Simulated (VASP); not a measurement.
# Cr (P6_3/mmc) in VASP: further runs

The runs below take Cr through single point, relaxation of cell and atoms, with revPBE.

All numbers are computed with VASP 6.6.1; they aren't measurements. Logs are shortened: lines on timing, memory, paths and dates and some standing lists are left out, and cuts for length are marked.

## (1) The cell of the first run

Symmetry: P6_3/mmc, No. 194, hexagonal system. Conventional cell: a = 2.575 Å, b = 2.575 Å, c = 9.092 Å, α = 90.00°, β = 90.00°, γ = 120.00°. Within 3.4 Å of Cr (site symmetry -3m) lie 12 Cr at 2.57 to 2.72 Å. Within 3.4 Å of Cr (site symmetry -6m2) lie 12 Cr at 2.57 to 2.72 Å.

This isn't the form of Cr at room conditions, which is bcc.

## (2) Single point, revPBE, collinear spin, antiferromagnetic start (13.05 Å³/atom)

INCAR reads:

```
SYSTEM = Cr
PREC     = Accurate       ! precision mode
ENCUT    = 500            ! plane-wave cutoff, eV
EDIFF    = 1E-6           ! SCF threshold, eV
ISMEAR   = -1             ! smearing method
SIGMA    = 0.05           ! smearing width, eV
LREAL    = .FALSE.        ! projectors in reciprocal space
LASPH    = .TRUE.         ! aspherical terms in the spheres
NELM     = 200            ! most SCF steps
ALGO     = Normal         ! electronic algorithm
ISIF     = 2              ! what is computed and relaxed
LWAVE    = .FALSE.        ! write WAVECAR
LCHARG   = .TRUE.         ! write CHGCAR
ISPIN    = 2              ! spin polarisation
MAGMOM   = 1.5 1.5 -1.5 -1.5 ! initial moments
LORBIT   = 11             ! projections on sites
LMAXMIX  = 4              ! l up to which the mixer works
GGA      = RE             ! functional
LELF     = .TRUE.         ! ELF
LVHAR    = .TRUE.       
NBANDS   = 36             ! bands
GGA_COMPAT= .FALSE.
```

KPOINTS reads:

```
regular mesh
0
G
  16 16 4
  0 0 0
```

POSCAR reads:

```
Cr
1.0
    2.5747556660      0.0000000000      0.0000000000
   -1.2873778330      2.2298038153      0.0000000000
    0.0000000000      0.0000000000      9.0920804102
Cr
4
Direct
    1.0000000000      1.0000000000      0.0000000000
    1.0000000000      1.0000000000      0.5000000000
    0.3333333333      0.6666666667      0.2500000000
    0.6666666667      0.3333333333      0.7500000000
```

Potentials or basis: VASP PAW PBE potentials, release 64 (Cr_pv).

Started as:

```bash
> cat potpaw_PBE.64/Cr_pv/POTCAR > POTCAR
> mpirun -np 1 vasp_std > vasp.out
```

OUTCAR:

```text
SYSTEM = Cr
   PREC = Accurate
   ENCUT = 500
   EDIFF = 1E-6
   ISMEAR = -1
   LREAL = .FALSE.
   LASPH = .TRUE.
   NELM = 200
   ISIF = 2
   ISPIN = 2
   LORBIT = 11
   GGA = RE

 ion  position               nearest neighbor table
   1  0.000  0.000  0.000-   3 2.72   4 2.72   4 2.72   3 2.72   4 2.72   3 2.72
   2  0.000  0.000  0.500-   3 2.72   4 2.72   4 2.72   3 2.72   4 2.72   3 2.72
   3  0.333  0.667  0.250-   1 2.72   2 2.72   1 2.72   2 2.72   1 2.72   2 2.72
   4  0.667  0.333  0.750-   1 2.72   2 2.72   1 2.72   2 2.72   1 2.72   2 2.72

  LATTYP: Found a hexagonal cell.
 ALAT       =     2.5747556660
 C/A-ratio  =     3.5312400824

  Lattice vectors:

 A1 = (   2.5747556660,   0.0000000000,   0.0000000000)
 A2 = (  -1.2873778330,   2.2298038153,   0.0000000000)
 A3 = (   0.0000000000,   0.0000000000,   9.0920804102)

Analysis of symmetry for initial positions (statically):
=====================================================================
 Subroutine PRICEL returns:
 Original cell was already a primitive cell.

 Routine SETGRP: Setting up the symmetry group for a
 hexagonal supercell.

 Subroutine GETGRP returns: Found 24 space group operations
 (whereof 12 operations were pure point group operations)
 out of a pool of 24 trial point group operations.

The static configuration has the point symmetry D_3d.
 The point group associated with its full space group is D_6h.

Analysis of symmetry for dynamics (positions and initial velocities):
=====================================================================
 Subroutine PRICEL returns:
 Original cell was already a primitive cell.

 Routine SETGRP: Setting up the symmetry group for a
 hexagonal supercell.

 Subroutine GETGRP returns: Found 24 space group operations
 (whereof 12 operations were pure point group operations)
 out of a pool of 24 trial point group operations.

The dynamic configuration has the point symmetry D_3d.
 The point group associated with its full space group is D_6h.

Analysis of structural, dynamic, and magnetic symmetry:
=====================================================================
 Subroutine PRICEL returns:
 Original cell was already a primitive cell.

 Routine SETGRP: Setting up the symmetry group for a
 hexagonal supercell.

 Subroutine GETGRP returns: Found 24 space group operations
 (whereof 12 operations were pure point group operations)
 out of a pool of 24 trial point group operations.

The overall configuration has the point symmetry D_3d.
 The point group associated with its full space group is D_6h.

 Subroutine INISYM returns: Found 24 space group operations
 (whereof 12 operations are pure point group operations),
 and found     1 'primitive' translations

----------------------------------------------------------------------------------------

                                     Primitive cell

  volume of cell :      52.1995

  direct lattice vectors                    reciprocal lattice vectors
     2.574755666  0.000000000  0.000000000     0.388386367  0.224234974  0.000000000
    -1.287377833  2.229803815  0.000000000     0.000000000  0.448469948  0.000000000
     0.000000000  0.000000000  9.092080410     0.000000000  0.000000000  0.109985829

  length of vectors
     2.574755666  2.574755666  9.092080410     0.448469948  0.448469948  0.109985829

  position of ions in fractional coordinates (direct lattice)
     0.000000000  0.000000000  0.000000000
     0.000000000  0.000000000  0.500000000
     0.333333333  0.666666667  0.250000000
     0.666666667  0.333333333  0.750000000

  ion indices of the primitive-cell ions
   primitive index   ion index
                 1           1
                 2           2
                 3           3
                 4           4

----------------------------------------------------------------------------------------

 KPOINTS: regular mesh

Automatic generation of k-mesh.
 Grid dimensions read from file:
 generate k-points for:   16   16    4

 Generating k-lattice:

  Cartesian coordinates                     Fractional coordinates (reciprocal lattice)
     0.024274148  0.014014686  0.000000000     0.062500000 -0.000000000  0.000000000
     0.000000000  0.028029372  0.000000000     0.000000000  0.062500000  0.000000000
     0.000000000  0.000000000  0.027496457     0.000000000  0.000000000  0.250000000

  Length of vectors
     0.028029372  0.028029372  0.027496457

  Shift w.r.t. Gamma in fractional coordinates (k-lattice)
     0.000000000  0.000000000  0.000000000

 Subroutine IBZKPT returns following result:
 ===========================================

 Found     90 irreducible k-points:

 Following reciprocal coordinates:
            Coordinates               Weight
  0.000000  0.000000  0.000000      1.000000
  0.062500 -0.000000  0.000000      6.000000
  0.125000 -0.000000  0.000000      6.000000
  0.187500 -0.000000  0.000000      6.000000
  0.250000 -0.000000  0.000000      6.000000
  0.312500 -0.000000  0.000000      6.000000
[... 16 lines left out ...]
  0.187500  0.187500  0.000000      6.000000
  0.250000  0.187500  0.000000     12.000000
 [... further k-points ...]
   k-points           NKPTS =     90   k-points in BZ     NKDIM =     90   number of bands    NBANDS=     36
   number of dos      NEDOS =    301   number of ions     NIONS =      4
   total plane-waves  NPLWV =  28000
   dimension x,y,z NGX =    20 NGY =   20 NGZ =   70
   dimension x,y,z NGXF=    40 NGYF=   40 NGZF=  140
   ions per type =               4
   NGX,Y,Z   is equivalent  to a cutoff of  12.91, 12.91, 12.80 a.u.
   NGXF,Y,Z  is equivalent  to a cutoff of  25.83, 25.83, 25.60 a.u.
 SYSTEM =  Cr
   PREC   = accura    normal or accurate (medium, high low for compatibility)
   ISTART =      0    job   : 0-new  1-cont  2-samecut
   ICHARG =      2    charge: 1-file 2-atom 10-const
   ISPIN  =      2    spin polarized calculation?
   LNONCOLLINEAR =      F non collinear calculations
   LSORBIT =      F    spin-orbit coupling
   LASPH  =      T    aspherical Exc in radial PAW
   ENCUT  =  500.0 eV  36.75 Ry    6.06 a.u.   4.69  4.69 16.58*2*pi/ulx,y,z
   NELM   =    200;   NELMIN=  2; NELMDL= -5     # of ELM steps
   EDIFF  = 0.1E-05   stopping-criterion for ELM
   LREAL  =      F    real-space projection
   EDIFFG = 0.1E-04   stopping-criterion for IOM
   NSW    =      0    number of steps for IOM
   IBRION =     -1    ionic relax: 0-MD 1-quasi-New 2-CG
   NFREE  =      0    steps in history (QN), initial steepest desc. (CG)
   ISIF   =      2    stress and relaxation
   ISYM   =      2    0-nonsym 1-usesym 2-fastsym
   POTIM  = 0.5000    time-step for ionic-motion
   TEBEG  =    0.0;   TEEND  =   0.0 temperature during run
   PSTRESS=    0.0 pullay stress
   NELECT =      48.0000    total number of electrons
   NUPDOWN=      -1.0000    fix difference up-down
   EMIN   =  10.00;   EMAX   =-10.00  energy-range for DOS
   EFERMI =   0.00;   METHOD = LEGACY
   ISMEAR =    -1;   SIGMA  =   0.05  broadening in eV -4-tet -1-fermi 0-gaus
   EFERMI_NEDOS =   21; number of points for ismear=-14 and -15
   IALGO  =     38    algorithm
   IMIX   =      4    mixing-type and parameters
     AMIX     =   0.40;   BMIX     =  1.00
     AMIX_MAG =   1.60;   BMIX_MAG =  1.00
  volume/ion in A,a.u.               =      13.05        88.06
  Fermi-wavevector in a.u.,A,eV,Ry     =   1.591964  3.008376 34.481920  2.534350
  Thomas-Fermi vector in A             =   2.690423
   LORBIT       =     11    0 simple, 1 ext, 2 COOP (PROOUT), +10 PAW based schemes
   GGA     = RE    functional components
   LHFCALC =     F    Hartree Fock is set to
   AEXX    =    0.0000 exact exchange contribution
   IVDW    =     0    specifies the selected vdW correction
   LEPSILON=     F    determine dielectric tensor
   LRPA    =     F    only Hartree local field effects (RPA)
 spin polarized calculation
  energy-cutoff  :      500.00
  volume of cell :       52.20
 maximum number of plane-waves:      1354
 NGX is ok and might be reduce to    20
   NGX =  9   NGY =  9   NGZ = 33

 number of electron      48.0000004 magnetization      -0.0024515

 number of electron      48.0000005 magnetization       0.0008757

 Free energy of the ion-electron system (eV)
  ---------------------------------------------------
  ext. energy  EPLUGINS =         0.00000000
  ---------------------------------------------------
  free energy    TOTEN  =       -34.68466424 eV

  energy without entropy =      -34.62582827  energy(sigma->0) =      -34.65524625

 E-fermi :   9.2571     XC(G=0): -12.8751

 val. band max:        9.2514422054   @ k =   0.3125   0.2500   0.0000
 cond. band min:       9.2702238129   @ k =   0.1250  -0.0000   0.2500
 fundamental gap:      0.0187816074
 Fermi energy:         9.2570648202

 spin component 1

 k-point     1 :       0.0000    0.0000    0.0000
  band No.  band energies     occupation
      1     -33.9944      1.00000
      2     -33.7507      1.00000
      3     -33.7427      1.00000
      4     -33.4927      1.00000
      5     -33.3772      1.00000
      6     -33.3772      1.00000
[... 925 lines left out ...]
     35      12.7703      0.00000
     36      16.6542      0.00000

 [... further k-points ...]

 spin component 2

 k-point     1 :       0.0000    0.0000    0.0000
  band No.  band energies     occupation
      1     -33.9942      1.00000
      2     -33.7507      1.00000
      3     -33.7424      1.00000
      4     -33.4924      1.00000
      5     -33.3771      1.00000
      6     -33.3771      1.00000
[... 925 lines left out ...]
     35      12.7705      0.00000
     36      16.6534      0.00000

 [... further k-points ...]

------------------------ aborting loop because EDIFF is reached ----------------------------------------

  FORCE on cell =-STRESS in cart. coord.  units (eV):
  Direction    XX          YY          ZZ          XY          YZ          ZX
  --------------------------------------------------------------------------------------
  -------------------------------------------------------------------------------------
  Total       -5.1187515     -5.1187515     -4.6670130      0.0000000      0.0000000      0.0000000
  in kB     -157.1117574   -157.1117574   -143.2463780      0.0000000      0.0000000      0.0000000
  external PRESSURE =    -152.4899642 kB  Pullay stress =       0.0000000 kB

 VOLUME and BASIS-vectors are now :
 -----------------------------------------------------------------------------
  energy-cutoff  :      500.00
  volume of cell :       52.20
      direct lattice vectors                 reciprocal lattice vectors
     2.574755666  0.000000000  0.000000000     0.388386367  0.224234974  0.000000000
    -1.287377833  2.229803815  0.000000000     0.000000000  0.448469948  0.000000000
     0.000000000  0.000000000  9.092080410     0.000000000  0.000000000  0.109985829

 POSITION                                       TOTAL-FORCE (eV/Angst)
 -----------------------------------------------------------------------------------
      0.00000      0.00000      0.00000        -0.000000      0.000000      0.000000
      0.00000      0.00000      4.54604        -0.000000      0.000000      0.000000
     -0.00000      1.48654      2.27302        -0.000000     -0.000000     -0.000000
      1.28738      0.74327      6.81906         0.000000      0.000000      0.000000
 -----------------------------------------------------------------------------------
    total drift:                                0.000000     -0.000000      0.000000

  FREE ENERGIE OF THE ION-ELECTRON SYSTEM (eV)
  ---------------------------------------------------
  free  energy   TOTEN  =       -34.6846642406 eV

  energy  without entropy=      -34.6258282659  energy(sigma->0) =      -34.65524625

 total charge

# of ion       s       p       d       tot
------------------------------------------
    1        0.419   6.322   4.107  10.848
    2        0.419   6.322   4.107  10.848
    3        0.420   6.323   4.101  10.844
    4        0.420   6.323   4.101  10.844
--------------------------------------------------
tot          1.678  25.290  16.417  43.385

 magnetization (x)

# of ion       s       p       d       tot
------------------------------------------
    1       -0.000   0.000   0.000   0.000
    2       -0.000   0.000   0.000   0.000
    3       -0.000  -0.000  -0.000  -0.000
    4       -0.000  -0.000  -0.000  -0.000
--------------------------------------------------
tot         -0.000   0.000   0.001   0.001
```

Run time: 11 min. Hardware: 1 thread of Oxide Virtual Turin-like, shared host; peak memory 0.3 GiB.

Results:

```yaml
Free_energy: -34.6847 eV
Pressure: -15.2 GPa
Band_gap_on_the_k_mesh: zero (filled and empty bands overlap)
Net_moment: 0.00 μB per cell
Valence_electrons_inside_the_program's_atomic_spheres: Cr 10.85, 10.84 (equal values listed once)
```

Caveat: the cell stands under tension; the moments typed at the start vanished in this run; the PAW data sets were made with another functional, which shifts forces and pressure a little.

## (3) Relaxation of cell and atoms, revPBE, collinear spin, antiferromagnetic start

This run uses another cell than the first one, of 11.99 Å³/atom.

INCAR reads:

```
SYSTEM = Cr
PREC = Accurate
ENCUT = 500
EDIFF = 1E-7
ISMEAR = -1
SIGMA = 0.05
LREAL = .FALSE.
LASPH = .TRUE.
NELM = 200
ALGO = Normal
ISIF = 3
LWAVE = .FALSE.
LCHARG = .FALSE.
ISPIN = 2
MAGMOM = 1.5 1.5 -1.5 -1.5
LORBIT = 11
LMAXMIX = 4
GGA = RE
IBRION = 2
NSW = 80
EDIFFG = -0.01
GGA_COMPAT = .FALSE.
NELMIN = 4
```

KPOINTS reads:

```
Automatic mesh
0
G
  14 14 4
  0 0 0
```

POSCAR reads:

```
Cr
1.0
    2.5692592270      0.0000000000      0.0000000000
   -1.2846296135      2.2250437595      0.0000000000
    0.0000000000      0.0000000000      8.3912006354
Cr
4
Direct
    0.0000000000      0.0000000000      0.0000000000
    0.0000000000      0.0000000000      0.5000000000
    0.3333333333      0.6666666667      0.2500000000
    0.6666666667      0.3333333333      0.7500000000
```

Potentials or basis: VASP PAW PBE potentials, release 64 (Cr_pv).

Started as:

```bash
> cat potpaw_PBE.64/Cr_pv/POTCAR > POTCAR
> mpirun -np 1 vasp_std > vasp.out
```

Wall time 29 min (1 thread of Oxide Virtual Turin-like, shared host); peak memory 0.24 GiB.

The run converged. Its results:

```yaml
Free_energy: -34.8825 eV
Relaxed_volume: 12.05 Å³/atom
Relaxed_cell: a = 2.509 Å, b = 2.509 Å, c = 8.845 Å, α = 90.00°, β = 90.00°, γ = 120.00°
Space_group_after_relaxing_to_0.1_Å: P6_3/mmc (No. 194)
Energy_gained_by_relaxing: 23.5 meV/atom
Ionic_steps: 8
Pressure_after_relaxing: -0.1 GPa
Net_moment: 0.00 μB per cell
Valence_electrons_inside_the_program's_atomic_spheres: Cr 11.00
```

Stress tensor (GPa, compression positive):
```
-0.12  0.00  0.00
 0.00 -0.12  0.00
 0.00  0.00  0.00
```

Step by step:
| step | energy change (eV) | largest force (eV/Å) | pressure (GPa) | volume (Å³) |
| --- | --- | --- | --- | --- |
| 1 | 0.0000 | 0.0000 | 0.77 | 47.97 |
| 2 | -0.0379 | 0.0000 | -1.10 | 48.36 |
| 3 | -0.0813 | 0.0000 | -3.93 | 49.03 |
| 4 | -0.0914 | 0.0000 | -1.57 | 48.55 |
| 5 | -0.0914 | 0.0000 | -1.59 | 48.56 |
| 6 | -0.0937 | 0.0000 | -0.70 | 48.35 |
| 7 | -0.0941 | 0.0000 | -0.11 | 48.22 |
| 8 | -0.0941 | 0.0000 | -0.08 | 48.22 |

Final structure:
```xyz
4
Lattice="2.5089 0.0000 0.0000 -1.2544 2.1728 0.0000 0.0000 0.0000 8.8448" Properties=species:S:1:pos:R:3 pbc="T T T"
Cr    0.0000    0.0000    0.0000
Cr    0.0000    0.0000    4.4224
Cr    0.0000    1.4485    2.2112
Cr    1.2544    0.7243    6.6336
```

Levels at points of the mesh, in eV from the Fermi level:
Spin up:
```csv
k point,band 20,band 21,band 22,band 23,band 24,band 25,band 26,band 27,band 28
"(0.00, 0.00, 0.00)",-0.43,-0.43,-0.34,-0.34,-0.19,-0.19,-0.13,-0.08,-0.08
"(0.50, 0.00, 0.00)",-1.42,-0.74,-0.30,-0.20,0.90,0.91,1.70,2.26,2.28
"(0.00, 0.00, 0.50)",-1.01,-0.36,-0.36,-0.36,-0.36,-0.17,-0.17,-0.17,-0.17
"(0.50, 0.00, 0.50)",-1.54,0.10,0.10,0.10,0.10,0.63,0.63,1.84,1.84
```
Spin down:
```tsv
k point	band 20	band 21	band 22	band 23	band 24	band 25	band 26	band 27	band 28
(0.00, 0.00, 0.00)	-0.43	-0.43	-0.34	-0.34	-0.19	-0.19	-0.13	-0.08	-0.08
(0.50, 0.00, 0.00)	-1.42	-0.74	-0.30	-0.20	0.90	0.91	1.70	2.26	2.28
(0.00, 0.00, 0.50)	-1.01	-0.36	-0.36	-0.36	-0.36	-0.17	-0.17	-0.17	-0.17
(0.50, 0.00, 0.50)	-1.54	0.10	0.10	0.10	0.10	0.63	0.63	1.84	1.84
```

Caveat: the highest band isn't always empty, so the run may have too few bands; the moments typed at the start vanished in this run; the PAW data sets were made with another functional, which shifts forces and pressure a little.

The «fundamental gap» in VASP's log is the distance between the sampled levels on either side of the Fermi energy, which even a metal has on a finite mesh.

A second look at the settings:

There is a warning in the output of one of the VASP runs behind these results (Cr, revPBE, 14×14×4 mesh):

```
Your highest band is occupied at some k-points! Unless you are
performing a calculation for an insulator or semiconductor, without
unoccupied bands, you have included TOO FEW BANDS!! Please increase
the parameter NBANDS in file INCAR to ensure that the highest band
is unoccupied at all k-points. It is always recommended to include
a few unoccupied bands to accelerate the convergence of
molecular-dynamics runs (even for insulators or semiconductors),
since the presence of unoccupied bands improves wavefunction
prediction and helps to suppress 'band-crossings'.
```

With 28 bands the highest one wasn't always empty. A run without an empty band can't tell whether further states should be occupied, and if they should, its results are off.

The run was repeated with this line in the INCAR, and nothing else changed:

```
NBANDS = 40
```

The warning no longer appears.

|  | first run | second run |
| --- | --- | --- |
| energy per atom, σ → 0 (eV) | -8.7142 | -8.7142 |
| relaxed volume per atom (Å³) | 12.05 | 12.05 |
| relaxed length of the first cell vector (Å) | 2.509 | 2.509 |
| relaxed length of the third cell vector (Å) | 8.845 | 8.846 |

Here the values hardly move, which could only be known by checking.

Both runs used VASP 6.6.1, the later one in a build with local bug fixes. The second took 12 min on one core of an Intel Xeon 6975P-C, on a shared host.
